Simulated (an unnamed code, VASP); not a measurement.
# Cross-check of HfO2 between VASP and the unnamed code

Aim: how closely do two programs agree when they are given the same cell, functional and k mesh? The cell is taken from a series of runs on this material, whose earlier steps may have relaxed, scaled, displaced or heated it; both programs get it as it stands.

Method: plane waves, with VASP 6.6.1 beside it; PBE, in the unnamed code.

## (1) The structure

The cell holds 3 atoms: 1 Hf and 2 O. Cell: a = 3.025 Å, b = 3.095 Å, c = 28.700 Å, α = 90.0°, β = 90.0°, γ = 119.3°. Vacuum lies along c.

## (2) VASP: zone-centre phonons, PBE, pair 1

Second derivatives magnify differences that forces hide, and they need a tight electronic threshold.

Lines of VASP's logs that name or quote its potential files are left out.

The input, INCAR:

```
SYSTEM = HfO2
PREC = Accurate
ENCUT = 600
EDIFF = 1E-08
NELM = 120
ISMEAR = 0
SIGMA = 0.01
LREAL = .FALSE.
ALGO = Normal
GGA = PE
NBANDS = 17
LASPH = .TRUE.
LORBIT = 11
LWAVE = .FALSE.
LCHARG = .FALSE.
ISIF = 2
LDIPOL = .TRUE.
IDIPOL = 3
DIPOL = 0.5 0.5 0.348
LVHAR = .TRUE.
IBRION = 8
GGA_COMPAT = .FALSE.
EFERMI = MIDGAP
NELMDL = -8
KPAR = 2
```

The input, POSCAR:

```
HfO2
1.0
    3.0246007359      0.0000000000      0.0000000000
   -1.5123003680      2.7003928594      0.0000000000
    0.0000000000      0.0000000000     28.7000000000
Hf O
1 2
Direct
    0.3342663307      0.6685326614      0.3484320557
    0.6662001680      0.3324003360      0.3893013076
    0.6662001680      0.3324003360      0.3075628038
```

The input, KPOINTS:

```
Automatic mesh
0
Gamma
12 12 1
0 0 0
```

Potentials, in the order of the species: Hf_pv and O (PBE family, release 64).

Started as:

```sh
mpirun -np 2 vasp_std
```

Numbers of over 12 decimals in the logs are rounded to 6 here.

What it wrote:

```text
[banner, memory and clock lines left out]
running    2 mpi-ranks, on    1 nodes
 distrk:  each k-point on    1 cores,    2 groups
 distr:  one band on    1 cores,    1 groups

 POSCAR found type information on POSCAR HfO
 POSCAR found :  2 types and       3 ions
 LDA part: xc-table for (Slater+PW92), standard interpolation
 POSCAR, INCAR and KPOINTS ok, starting setup
 FFT: planning ... GRIDC
 FFT: planning ... GRID_SOFT
 FFT: planning ... GRID
 WAVECAR not read
 entering main loop
       N       E                     dE             d eps       ncg     rms          rms(c)
DAV:   1     0.153253066403E+03    0.15325E+03   -0.10954E+04  1806   0.108E+03
DAV:   2    -0.128274600074E+02   -0.16608E+03   -0.15907E+03  2004   0.227E+02
DAV:   3    -0.331834064654E+02   -0.20356E+02   -0.20287E+02  1846   0.837E+01
DAV:   4    -0.335059877617E+02   -0.32258E+00   -0.32157E+00  2232   0.117E+01
DAV:   5    -0.335092023533E+02   -0.32146E-02   -0.32115E-02  1998   0.112E+00
DAV:   6    -0.335092777293E+02   -0.75376E-04   -0.75350E-04  2167   0.163E-01
DAV:   7    -0.335092804756E+02   -0.27463E-05   -0.27454E-05  2098   0.286E-02
DAV:   8    -0.335092805920E+02   -0.11640E-06   -0.11635E-06  2178   0.570E-03    0.523E+01
DAV:   9    -0.283841677849E+02    0.51251E+01   -0.25391E+01  1652   0.350E+01    0.487E+01
DAV:  10    -0.281648537846E+02    0.21931E+00   -0.19157E+00  1705   0.101E+01    0.307E+01
DAV:  11    -0.281311323614E+02    0.33721E-01   -0.30671E-01  1807   0.468E+00    0.574E+00
DAV:  12    -0.281151491190E+02    0.15983E-01   -0.42024E-02  1656   0.158E+00    0.177E+00
DAV:  13    -0.281149766855E+02    0.17243E-03   -0.32108E-03  2130   0.418E-01    0.558E-01
DAV:  14    -0.281149862653E+02   -0.95798E-05   -0.92850E-05  1920   0.759E-02    0.174E-01
[...]
DAV:  23    -0.281153011670E+02   -0.72375E-05   -0.31734E-07  1929   0.138E-03    0.335E-04
DAV:  24    -0.281153022396E+02   -0.10726E-05   -0.80367E-09  1838   0.320E-04    0.469E-04
DAV:  25    -0.281153039187E+02   -0.16791E-05   -0.34059E-08  1736   0.461E-04    0.215E-04
DAV:  26    -0.281153041103E+02   -0.19158E-06   -0.13757E-09  1798   0.143E-04    0.600E-05
DAV:  27    -0.281153041969E+02   -0.86653E-07   -0.99531E-11  1195   0.734E-05    0.132E-05
DAV:  28    -0.281153042122E+02   -0.15240E-07    0.11384E-10  1243   0.326E-05    0.673E-06
DAV:  29    -0.281153042243E+02   -0.12160E-07    0.10173E-10  1281   0.357E-05    0.815E-06
DAV:  30    -0.281153042307E+02   -0.63289E-08    0.15916E-10  1153   0.241E-05
   1 F= -.28115304E+02 E0= -.28115304E+02  d E =0.000000E+00
 Linear response reoptimize wavefunctions to high precision
DAV:   1    -0.281153042316E+02   -0.90176E-09    0.16291E-10  1403   0.833E-06
DAV:   2    -0.281153042315E+02    0.10732E-09    0.16054E-10   852   0.235E-06
DAV:   3    -0.281153042315E+02   -0.90949E-11    0.16529E-10   826   0.101E-06
 Linear response DOF=           6
 Linear response progress:
  Degree of freedom:   1/  6
       N       E                     dE             d eps       ncg     rms          rms(c)
RMM:   1    -0.214767799879E+00   -0.21477E+00    0.28689E+00  2941   0.103E+01
RMM:   2    -0.207714654065E+00    0.70531E-02   -0.30555E-02  3936   0.119E+00    0.111E+00
RMM:   3    -0.206944228139E+00    0.77043E-03   -0.10223E-03  4730   0.181E-01    0.630E-01
RMM:   4    -0.206165999839E+00    0.77823E-03   -0.21574E-04  5233   0.994E-02    0.190E-01
RMM:   5    -0.205936723686E+00    0.22928E-03   -0.22786E-05  5354   0.324E-02    0.245E-02
RMM:   6    -0.205950671916E+00   -0.13948E-04   -0.46180E-06  5197   0.115E-02    0.218E-02
RMM:   7    -0.205948725303E+00    0.19466E-05    0.13046E-06  5742   0.306E-03    0.200E-02
RMM:   8    -0.205936270655E+00    0.12455E-04    0.70282E-07  5105   0.247E-03    0.121E-02
RMM:   9    -0.205939500223E+00   -0.32296E-05   -0.31164E-06  5165   0.100E-03    0.292E-03
RMM:  10    -0.205939309762E+00    0.19046E-06   -0.51096E-07  5731   0.345E-04    0.115E-03
RMM:  11    -0.205939244755E+00    0.65007E-07   -0.57257E-08  5383   0.152E-04    0.118E-04
RMM:  12    -0.205939296805E+00   -0.52050E-07   -0.10233E-07  5768   0.828E-05    0.164E-04
RMM:  13    -0.205939318886E+00   -0.22080E-07   -0.61381E-08  5447   0.554E-05    0.458E-06
[...]
RMM:   6    -0.207868239881E+00   -0.15675E-04   -0.13107E-05  2997   0.119E-02    0.209E-02
RMM:   7    -0.207865597636E+00    0.26422E-05    0.31780E-07  3324   0.311E-03    0.195E-02
RMM:   8    -0.207860524110E+00    0.50735E-05   -0.35289E-06  3015   0.148E-03    0.704E-03
RMM:   9    -0.207855499486E+00    0.50246E-05   -0.39671E-06  3049   0.109E-03    0.357E-03
RMM:  10    -0.207856180507E+00   -0.68102E-06   -0.26146E-06  3119   0.366E-04    0.128E-03
RMM:  11    -0.207856165885E+00    0.14622E-07   -0.90617E-07  3322   0.152E-04    0.636E-04
RMM:  12    -0.207856038717E+00    0.12717E-06   -0.59379E-07  2973   0.126E-04    0.390E-05
RMM:  13    -0.207856037286E+00    0.14305E-08   -0.51632E-07  3228   0.610E-05    0.319E-05
RMM:  14    -0.207856022951E+00    0.14335E-07   -0.29494E-07  2999   0.630E-05    0.479E-05
RMM:  15    -0.207856040993E+00   -0.18042E-07   -0.24966E-07  2972   0.606E-05    0.392E-05
RMM:  16    -0.207856055776E+00   -0.14783E-07   -0.17611E-07  2970   0.501E-05    0.280E-05
[...]
RMM:  13    -0.288084729781E+00   -0.69657E-05   -0.16019E-06  2767   0.371E-03    0.160E-03
RMM:  14    -0.288081981608E+00    0.27482E-05    0.37410E-06  3132   0.804E-04    0.122E-03
[...]
RMM:  19    -0.288057092677E+00    0.15822E-05   -0.90458E-07  2894   0.175E-04    0.624E-05
RMM:  20    -0.288056606620E+00    0.48606E-06   -0.86284E-07  2913   0.104E-04    0.249E-05
RMM:  21    -0.288056353583E+00    0.25304E-06   -0.12414E-07  2890   0.877E-05    0.460E-06
RMM:  22    -0.288056319705E+00    0.33877E-07    0.34243E-07  2903   0.565E-05    0.181E-06
RMM:  23    -0.288056351225E+00   -0.31520E-07   -0.17747E-08  2840   0.512E-05    0.264E-06
RMM:  24    -0.288056388159E+00   -0.36933E-07   -0.94634E-08  2719   0.427E-05    0.205E-06
RMM:  25    -0.288056488907E+00   -0.10075E-06   -0.20867E-07  2820   0.438E-05    0.918E-07
RMM:  26    -0.288056485239E+00    0.36675E-08   -0.94667E-08  2479   0.405E-05    0.845E-07
 first order change of Fermi-energy   0.91860E-01
 force on displaced ion       1 direction 3 :  -0.000   0.002 -36.527
 Linear response progress:
  Degree of freedom:   4/  6
       N       E                     dE             d eps       ncg     rms          rms(c)
RMM:   1    -0.359764038616E+00   -0.35976E+00    0.30073E-01  5820   0.385E+00
RMM:   2    -0.356657205636E+00    0.31068E-02   -0.86173E-03  3843   0.633E-01    0.634E-01
RMM:   3    -0.357992895409E+00   -0.13357E-02   -0.72229E-04  3837   0.180E-01    0.379E-01
RMM:   4    -0.360417008550E+00   -0.24241E-02   -0.68402E-04  3796   0.183E-01    0.304E-02
RMM:   5    -0.360109399500E+00    0.30761E-03   -0.40931E-05  4201   0.356E-02    0.210E-02
RMM:   6    -0.359990429511E+00    0.11897E-03   -0.34350E-06  4209   0.130E-02    0.107E-02
RMM:   7    -0.359993800698E+00   -0.33712E-05   -0.49067E-07  4505   0.368E-03    0.690E-03
RMM:   8    -0.359993895999E+00   -0.95301E-07   -0.43646E-08  4776   0.106E-03    0.447E-03
RMM:   9    -0.359995528779E+00   -0.16328E-05   -0.31601E-08  4704   0.546E-04    0.245E-03
RMM:  10    -0.359997283370E+00   -0.17546E-05   -0.10565E-07  4576   0.563E-04    0.512E-04
RMM:  11    -0.359997014522E+00    0.26885E-06   -0.21320E-07  4672   0.147E-04    0.438E-05
RMM:  12    -0.359996985952E+00    0.28570E-07   -0.63893E-08  4794   0.818E-05    0.498E-05
RMM:  13    -0.359997044585E+00   -0.58633E-07    0.16183E-08  5010   0.688E-05    0.191E-05
RMM:  14    -0.359997052584E+00   -0.79991E-08    0.44645E-08  4717   0.665E-05    0.494E-06
 first order change of Fermi-energy  -0.35202E-04
 force on displaced ion       2 direction 1 :  -3.036   0.041  -0.002
 Linear response progress:
  Degree of freedom:   5/  6
       N       E                     dE             d eps       ncg     rms          rms(c)
RMM:   1    -0.361466261544E+00   -0.36147E+00    0.29389E-01  3340   0.385E+00
RMM:   2    -0.357254157285E+00    0.42121E-02   -0.88528E-03  2214   0.641E-01    0.638E-01
RMM:   3    -0.358569861992E+00   -0.13157E-02   -0.77836E-04  2251   0.182E-01    0.383E-01
RMM:   4    -0.360980402668E+00   -0.24105E-02   -0.71891E-04  2190   0.186E-01    0.313E-02
RMM:   5    -0.360657182578E+00    0.32322E-03   -0.45930E-05  2523   0.381E-02    0.230E-02
RMM:   6    -0.360545556082E+00    0.11163E-03   -0.61245E-06  2536   0.148E-02    0.133E-02
RMM:   7    -0.360525697777E+00    0.19858E-04   -0.43041E-07  2701   0.379E-03    0.115E-02
RMM:   8    -0.360536794204E+00   -0.11096E-04   -0.10373E-07  2575   0.211E-03    0.372E-03
RMM:   9    -0.360533490879E+00    0.33033E-05   -0.20087E-08  2580   0.134E-03    0.556E-04
RMM:  10    -0.360535843164E+00   -0.23523E-05   -0.72615E-09  2743   0.339E-04    0.457E-04
RMM:  11    -0.360536301744E+00   -0.45858E-06    0.50428E-10  2647   0.186E-04    0.403E-05
RMM:  12    -0.360536347938E+00   -0.46193E-07    0.16720E-08  2815   0.990E-05    0.408E-05
RMM:  13    -0.360536360128E+00   -0.12191E-07    0.31508E-08  2812   0.840E-05    0.870E-06
RMM:  14    -0.360536361682E+00   -0.15535E-08    0.11770E-08  2725   0.809E-05    0.629E-06
 first order change of Fermi-energy   0.27394E+00
 force on displaced ion       2 direction 2 :   0.000  -3.008   0.522
 Linear response progress:
  Degree of freedom:   6/  6
       N       E                     dE             d eps       ncg     rms          rms(c)
RMM:   1    -0.419150692454E+00   -0.41915E+00    0.24283E-01  3582   0.409E+00
RMM:   2    -0.390884432330E+00    0.28266E-01   -0.13080E-02  2396   0.802E-01    0.832E-01
RMM:   3    -0.391318623015E+00   -0.43419E-03   -0.78683E-03  2222   0.480E-01    0.528E-01
RMM:   4    -0.391523947398E+00   -0.20532E-03   -0.44683E-03  2229   0.377E-01    0.326E-01
RMM:   5    -0.391775260626E+00   -0.25131E-03   -0.10625E-03  2268   0.183E-01    0.406E-02
RMM:   6    -0.391645198248E+00    0.13006E-03   -0.31496E-05  2466   0.313E-02    0.365E-02
RMM:   7    -0.391650984664E+00   -0.57864E-05   -0.35027E-06  2511   0.141E-02    0.117E-02
RMM:   8    -0.391658004627E+00   -0.70200E-05    0.50613E-08  2559   0.380E-03    0.650E-03
RMM:   9    -0.391675229587E+00   -0.17225E-04   -0.41802E-07  2568   0.290E-03    0.258E-03
RMM:  10    -0.391696611254E+00   -0.21382E-04   -0.68377E-07  2727   0.283E-03    0.116E-03
RMM:  11    -0.391702636012E+00   -0.60248E-05   -0.49870E-07  2755   0.119E-03    0.769E-04
RMM:  12    -0.391707860921E+00   -0.52249E-05   -0.14204E-06  2776   0.190E-03    0.105E-03
RMM:  13    -0.391705320169E+00    0.25408E-05   -0.26302E-06  2819   0.830E-04    0.411E-04
RMM:  14    -0.391702238489E+00    0.30817E-05   -0.24617E-06  2817   0.454E-04    0.369E-04
[...]
RMM:  20    -0.391696309050E+00    0.41162E-07   -0.96097E-08  2705   0.917E-05    0.864E-06
RMM:  21    -0.391696354468E+00   -0.45419E-07   -0.13659E-07  2690   0.774E-05    0.348E-06
RMM:  22    -0.391696392897E+00   -0.38428E-07   -0.11873E-07  2615   0.684E-05    0.134E-06
RMM:  23    -0.391696426427E+00   -0.33531E-07   -0.12977E-07  2558   0.666E-05    0.498E-07
RMM:  24    -0.391696446300E+00   -0.19873E-07   -0.12650E-07  2500   0.651E-05    0.282E-07
RMM:  25    -0.391696450512E+00   -0.42117E-08   -0.16011E-07  2028   0.636E-05    0.190E-07
RMM:  26    -0.391696453260E+00   -0.27484E-08   -0.13703E-07  2026   0.637E-05    0.114E-07
RMM:  27    -0.391696455331E+00   -0.20707E-08   -0.11681E-07  2077   0.637E-05    0.669E-08
 first order change of Fermi-energy  -0.23060E+01
 force on displaced ion       2 direction 3 :  -0.000   0.665 -19.928
 Linear response finished
```

From OUTCAR (step 2):

```text
ion  position               nearest neighbor table
   1  0.334  0.669  0.348-   2 2.12   3 2.12   2 2.12   3 2.12   2 2.14   3 2.14
   2  0.666  0.332  0.389-   1 2.12   1 2.12   1 2.14
   3  0.666  0.332  0.308-   1 2.12   1 2.12   1 2.14

  LATTYP: Found a base centered orthorhombic cell.
 ALAT       =     3.0246007359
 B/A-ratio  =     1.7856193893
 C/A-ratio  =     9.4888557221

 Subroutine GETGRP returns: Found  4 space group operations
 (whereof  2 operations were pure point group operations)

The static configuration has the point symmetry C_1h.
 The point group associated with its full space group is C_2v.

 Found     43 irreducible k-points:

   k-points           NKPTS =     43   k-points in BZ     NKDIM =     43   number of bands    NBANDS=     17

   dimension x,y,z NGX =    24 NGY =   28 NGZ =  240
   dimension x,y,z NGXF=    48 NGYF=   56 NGZF=  480

   ENCUT  =  600.0 eV  44.10 Ry    6.64 a.u.   6.04  6.18 57.32*2*pi/ulx,y,z

   NELECT =      22.0000    total number of electrons

 k-points in reciprocal lattice and weights: Automatic mesh
   0.00000000  0.00000000  0.00000000       0.007
   0.08333333 -0.00000000  0.00000000       0.028
   0.16666667  0.00000000  0.00000000       0.028
   0.25000000 -0.00000000  0.00000000       0.028
   0.33333333 -0.00000000  0.00000000       0.028
   0.41666667  0.00000000  0.00000000       0.028
   0.50000000 -0.00000000  0.00000000       0.014
   0.00000000  0.08333333  0.00000000       0.014
   0.08333333  0.08333333  0.00000000       0.028
[...]
0.16666667  0.41666667  0.00000000       0.014
   0.00000000  0.50000000  0.00000000       0.007

 dipolmoment           0.000000      0.000000     -0.000000 electrons x Angstroem

 average (electrostatic) potential at core
       1 -47.9351       2 -80.3317       3 -80.3317

  Total        2.2070865      0.6704081     -0.4656052     -0.0000000      0.0000000      0.0000000
  in kB       15.0852680      4.5821881     -3.1823764     -0.0000000      0.0000000      0.0000000
  external PRESSURE =       5.4950266 kB  Pullay stress =       0.0000000 kB

  energy-cutoff  :      600.00
  volume of cell :      234.41
      direct lattice vectors                 reciprocal lattice vectors
     3.024600736  0.000000000  0.000000000     0.330622151  0.185158244  0.000000000
    -1.512300368  2.700392859  0.000000000     0.000000000  0.370316488  0.000000000
     0.000000000  0.000000000 28.700000000     0.000000000  0.000000000  0.034843206

 POSITION                                       TOTAL-FORCE (eV/Angst)
 -----------------------------------------------------------------------------------
     -0.00000      1.80530     10.00000         0.000000     -0.008421      0.000000
      1.51230      0.89761     11.17295        -0.000000      0.004211     -0.162648
      1.51230      0.89761      8.82705        -0.000000      0.004211      0.162648
 -----------------------------------------------------------------------------------
    total drift:                               -0.000001     -0.000012     -0.000105

 Eigenvectors and eigenvalues of the dynamical matrix
 ----------------------------------------------------

   1 f  =   20.510304 THz   128.870041 2PiTHz  684.150101 cm-1    84.823764 meV
             X         Y         Z           dx          dy          dz
     -0.000000  1.805301 10.000000     0.000000   -0.009945   -0.000000
      1.512300  0.897611 11.172948    -0.000000    0.016463   -0.706880
      1.512300  0.897611  8.827052    -0.000000    0.016463    0.706880

   2 f  =   15.504796 THz    97.419505 2PiTHz  517.184315 cm-1    64.122654 meV
             X         Y         Z           dx          dy          dz
     -0.000000  1.805301 10.000000    -0.000000    0.000000    0.461285
      1.512300  0.897611 11.172948    -0.000000    0.032058   -0.626562
      1.512300  0.897611  8.827052     0.000000   -0.032058   -0.626562

   3 f  =   11.377354 THz    71.486024 2PiTHz  379.507683 cm-1    47.052935 meV
             X         Y         Z           dx          dy          dz
     -0.000000  1.805301 10.000000    -0.389947    0.000000   -0.000000
      1.512300  0.897611 11.172948     0.651130   -0.000000   -0.000000
      1.512300  0.897611  8.827052     0.651130   -0.000000    0.000000

   4 f  =   11.288071 THz    70.925043 2PiTHz  376.529527 cm-1    46.683691 meV
             X         Y         Z           dx          dy          dz
     -0.000000  1.805301 10.000000     0.000000    0.389568    0.000000
      1.512300  0.897611 11.172948    -0.000000   -0.650998   -0.017901
      1.512300  0.897611  8.827052    -0.000000   -0.650998    0.017901

   5 f/i=    0.000512 THz     0.003217 2PiTHz    0.017078 cm-1     0.002117 meV
             X         Y         Z           dx          dy          dz
     -0.000000  1.805301 10.000000     0.920837    0.000000   -0.000000
      1.512300  0.897611 11.172948     0.275734    0.000000   -0.000000
      1.512300  0.897611  8.827052     0.275734    0.000000    0.000000

   6 f/i=    0.003078 THz     0.019342 2PiTHz    0.102681 cm-1     0.012731 meV
             X         Y         Z           dx          dy          dz
     -0.000000  1.805301 10.000000     0.000000   -0.920944    0.000000
      1.512300  0.897611 11.172948     0.000000   -0.275556    0.000061
      1.512300  0.897611  8.827052     0.000000   -0.275556   -0.000061

   7 f/i=    1.118531 THz     7.027938 2PiTHz   37.310180 cm-1     4.625871 meV
             X         Y         Z           dx          dy          dz
     -0.000000  1.805301 10.000000    -0.000000   -0.000000   -0.881830
      1.512300  0.897611 11.172948     0.000000    0.094515   -0.319772
      1.512300  0.897611  8.827052    -0.000000   -0.094515   -0.319772

   8 f/i=    4.122848 THz    25.904620 2PiTHz  137.523416 cm-1    17.050723 meV
             X         Y         Z           dx          dy          dz
     -0.000000  1.805301 10.000000    -0.000000    0.000000   -0.000000
      1.512300  0.897611 11.172948    -0.707107   -0.000000   -0.000000
      1.512300  0.897611  8.827052     0.707107    0.000000   -0.000000

   9 f/i=    4.140928 THz    26.018221 2PiTHz  138.126507 cm-1    17.125496 meV
             X         Y         Z           dx          dy          dz
     -0.000000  1.805301 10.000000     0.000000   -0.000000   -0.097937
      1.512300  0.897611 11.172948     0.000000   -0.700028   -0.071868
      1.512300  0.897611  8.827052    -0.000000    0.700028   -0.071868

 ELASTIC MODULI CONTR FROM IONIC RELAXATION (kBar)
 Direction    XX          YY          ZZ          XY          YZ          ZX
 --------------------------------------------------------------------------------
 XX         -33.8511    -26.7470   -120.7872      0.0000     -0.0000     -0.0000
 YY         -26.7470    -27.3705   -119.8531      0.0000     -0.0000     -0.0000
 ZZ        -120.7872   -119.8531   -526.5675      0.0000     -0.0000     -0.0000
 XY           0.0000      0.0000      0.0000    -10.9320     -0.0000      0.0000
 YZ          -0.0000     -0.0000     -0.0000     -0.0000     -0.4211      0.0000
 ZX          -0.0000     -0.0000     -0.0000      0.0000      0.0000      0.0000
 --------------------------------------------------------------------------------

 vacuum level on the upper side and lower side of the slab         1.700         1.700
```

The gap is read on the k-mesh alone, so it is an upper bound where the band edges lie off the mesh. Energies printed during the response cycles are not total energies of the cell. Harder data sets than Hf_pv exist (the GW ones), and pressures, volumes and forces can shift noticeably with them.

## Rerun: the dipole correction in a response run

The input of VASP's phonon run in step 2 combines linear response (IBRION = 8) with the dipole correction (LDIPOL). VASP doesn't warn of that, but in this version the combination can spoil the modes that move atoms along the normal. The modes show it: a free slab can be moved in any direction at no cost, so three of them must be zero, yet only two lie within 10 cm⁻¹ of zero.

The rerun leaves the dipole correction out. Changes to INCAR:

```diff
-LDIPOL = .TRUE.
-IDIPOL = 3
-DIPOL = 0.5 0.5 0.348
-LVHAR = .TRUE.
-KPAR = 2
+KPAR = 4
```

KPAR shares the k points among the ranks. Before and after:

| run | LDIPOL |
| --- | --- |
| first run | on |
| rerun | off |
| finite displacements | on |

The modes in cm⁻¹, with imaginary ones negative and each column sorted, so that a row need not be the same vibration throughout:

| no. | first run | rerun | finite displacements |
| --- | --- | --- | --- |
| 1 | -138.1 | -137.5 | -137.2 |
| 2 | -137.5 | -136.3 | -136.6 |
| 3 | -37.3 | -0.1 | 0.0 |
| 4 | -0.1 | 0.0 | 0.0 |
| 5 | 0.0 | 0.1 | 0.0 |
| 6 | 376.5 | 376.5 | 376.4 |
| 7 | 379.5 | 379.5 | 379.5 |
| 8 | 517.2 | 553.7 | 557.9 |
| 9 | 684.2 | 683.5 | 683.5 |

Finite displacements (IBRION = 6) are an independent check, and do work with the dipole correction. Row by row, the rerun and that check differ by at most 4.2 cm⁻¹. The first run was on 2 MPI ranks of AMD EPYC 9R45 (Zen 5), shared host. The new runs used another build of VASP 6.6.1, on 4 MPI ranks of AMD EPYC (Zen 4) in a virtual machine, shared host.

Row by row, the first run and the rerun differ most at no. 3 (-37.3 against -0.1 cm⁻¹) and no. 8 (517.2 against 553.7 cm⁻¹). These values supersede the first ones. Other numbers and conclusions above still rest on the first settings, and may be off too.

(Continued in part 2 of 2.)

[Lines on the potential files, build, host, timing and source positions are cut from VASP's logs without a mark.]

[Logs are printed without paths, hosts, clocks, repeated set-up lines and the standing remarks that a program may print on its own settings, such as how far it seeks lower states.]

[Hosts, paths, dates, database ids (printed as entryN), source tags and the programs' standing remarks are cut or masked in the printed files.]

[VASP runs that did not converge can be left out without a line of their own.]
